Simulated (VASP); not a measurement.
**MgO: single point with LDA**

Crystal: MgO.

```
Mg O
1.0
    -0.05338    2.13515    2.13515
     2.13515   -0.05338    2.13515
     2.08177    2.08177    0.00000
Mg O
1 1
Direct
  0.00000 0.00000 0.00000
  0.50000 0.50000 0.50000
```

This cell differs from its parent crystal: strain -0.0500 x Voigt [0, 0, 0, 0, 0, 1].

```
Program             : VASP 6.6.1
Task                : single point
Functional          : LDA
Potentials or basis : VASP PAW LDA potentials, release 64 (Mg_sv, O)
Cutoff              : 600 eV
k mesh              : 10 × 10 × 10
Occupations         : gaussian, width 0.05 eV
Spin                : no spin polarisation
```

The pressure is -11.3 GPa and the band gap on the k mesh is 4.08 eV, direct.

Stress tensor (GPa, compression positive):
```
-11.18   7.01   0.00
  7.01 -11.18   0.00
  0.00   0.00 -11.67
```

Levels at points of the mesh, in eV from the valence-band top:
```tsv
k point	band 4	band 5	band 6	band 7	band 8	band 9	band 10	band 11	band 12	band 13
(0.00, 0.00, 0.00)	-39.14	-16.97	-0.37	-0.20	0.00	4.08	14.42	15.14	15.83	18.97
(0.50, 0.00, 0.00)	-39.15	-15.76	-4.80	-0.81	-0.60	7.44	11.49	15.54	16.01	20.06
(0.50, 0.50, 0.00)	-39.17	-15.48	-4.15	-1.79	-1.20	8.26	9.55	12.27	17.37	18.36
(0.00, 0.00, 0.50)	-39.15	-15.64	-4.61	-1.00	-0.82	7.12	12.03	14.85	15.31	19.63
(0.50, 0.00, 0.50)	-39.17	-15.47	-4.15	-1.50	-1.50	8.66	9.13	12.23	17.84	17.88
```

Run time: 21 s on 1 thread of Intel(R) Xeon(R) Platinum 8375C CPU @ 2.90GHz (Ice Lake), with other jobs on the host, peak memory 0.16 GiB.

Caveat: the cell differs from its parent crystal (strain -0.0500 x Voigt [0, 0, 0, 0, 0, 1]); the cutoff is under 1.25 times the usual one of these potentials, so pressure, stress and relaxed cells hold a basis-set (Pulay) error.

A closer look at the VASP input:

There is a fault in the input of the VASP run above. ENCUT = 600 eV leaves little margin over the default cutoff (ENMAX) of the Mg_sv potential. An incomplete basis shows most in the stress, where it acts as a false pressure (Pulay stress), and so also in a relaxed cell. The usual choice for stresses is about 1.3 times the largest ENMAX.

So the calculation was run again with this line in the INCAR, all else as before:

```
ENCUT = 650
```

|  | first run | second run |
| --- | --- | --- |
| pressure (GPa) | -11.35 | -11.69 |
| gap on the k mesh (eV) | 4.08 | 4.07 |

With the change the pressure falls by 0.34 GPa. As far as this setting goes, the second run's values are the better ones. The other settings and the input cell are as before, and weren't tested.

Both runs used VASP 6.6.1, the later one in a build with local bug fixes that don't change this comparison. The second took 47 s on one core of an Intel Xeon Platinum 8375C, on a shared host.

The run was launched with:

```sh
cat potpaw_LDA.64/Mg_sv/POTCAR potpaw_LDA.64/O/POTCAR > POTCAR
mpirun -np 1 vasp_std > vasp.out
```
